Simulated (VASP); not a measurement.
Set up this calculation in VASP 6.6.1, as the native input.

```yaml
Task: relaxation of cell and atoms
Functional: PBE
Potentials_or_basis: VASP PAW PBE potentials, release 64 (Nb_sv, B)
Cutoff: 520 eV
k_mesh: 5 × 5 × 7
Occupations: gaussian, width 0.15 eV
Spin: no spin polarisation
Further_INCAR_settings: PREC = Normal; LREAL = Auto; ALGO = Fast; EDIFF = 1e-05; ISYM = 0; IBRION = 2; EDIFFG = -0.03; NSW = 110; ISIF = 3
```

The structure of Nb3B5 lies in POSCAR:

```
Nb3B5
1.0
    5.3085917200     -0.0229851500      0.0335307600
   -2.6742015800      4.6149064400      0.0054069200
    0.0199319100      0.0152189800      3.1644028600
Nb B
3 5
Direct
    0.0005717400      0.6877603700      0.0249059300
    0.3327410700      0.3404065900      0.0078777900
    0.6679666700      0.9742319600      0.9978671500
    0.6508358000      0.3204307300      0.4941343900
    0.3470370500      0.6832091500      0.4762477500
    0.9991560000      0.3521023100      0.5034408500
    0.3400419000      0.9983429100      0.4807073300
    0.6612149900      0.6624745900      0.4921125900
```

The cell was built by a generator and needn't be a form met in nature.

The input as run:

INCAR

```
SYSTEM = Nb3B5
ALGO = Fast
EDIFF = 1E-5
EDIFFG = -0.03
ENCUT = 520
GGA = PE
IBRION = 2
ISIF = 3
ISMEAR = 0
ISYM = 0
KPAR = 4
LASPH = .TRUE.
LCHARG = .FALSE.
LREAL = Auto
LWAVE = .FALSE.
NELM = 80
NSW = 110
PREC = Normal
SIGMA = 0.15
```

KPOINTS

```
k-points
0
G
  5 5 7
  0 0 0
```

Potentials or basis: VASP PAW PBE potentials, release 64 (Nb_sv, B).

The run is started by

```console
$ cat potpaw_PBE.64/Nb_sv/POTCAR potpaw_PBE.64/B/POTCAR > POTCAR
$ mpirun -np 4 vasp_std > vasp.out
```

It gave:

The relaxed volume is 10.17 Å³/atom, the relaxed cell is a = 5.409 Å, b = 5.408 Å, c = 3.211 Å, α = 89.99°, β = 90.01°, γ = 120.00° and the space group after relaxing (to 0.05 Å) is P-62m (No. 189). The energy gained by relaxing is 106.1 meV/atom and the ionic steps are 11. The pressure after relaxing is -0.1 GPa and the largest force after relaxing is 0.023 eV/Å. The band gap on the k mesh is none (metal or under the smearing width).

Run time: 11 min on 4 MPI ranks on AMD EPYC 7R43 64-Core Processor (Zen 3), on a shared host, peak memory 0.21 GiB a rank.

Refining the calculation:

The output of the VASP run above holds a warning:

```
You have a (more or less) 'small supercell' and for smaller cells
it is recommended to use the reciprocal-space projection scheme!
The real-space optimization is not efficient for small cells and it
is also less accurate ...
Therefore, set LREAL=.FALSE. in the INCAR file.
```

LREAL = Auto evaluates the projectors on a real-space grid. That approximation is meant to save time in large cells, and LREAL = .FALSE. avoids its error.

So the calculation was run again with this line in the INCAR, all else as before:

```
LREAL = .FALSE.
```

The warning no longer appears.

|  | first run | second run |
| --- | --- | --- |
| relaxed volume per atom (Å³) | 10.17 | 10.17 |
| relaxed length of the first cell vector (Å) | 5.409 | 5.410 |
| relaxed length of the second cell vector (Å) | 5.408 | 5.408 |
| relaxed length of the third cell vector (Å) | 3.211 | 3.211 |

Here the values hardly move, which could only be known by checking.

Both runs used VASP 6.6.1, the later one in a build with local bug fixes. The second took 20 min on one core of an Intel Xeon Platinum 8375C, on a shared host.
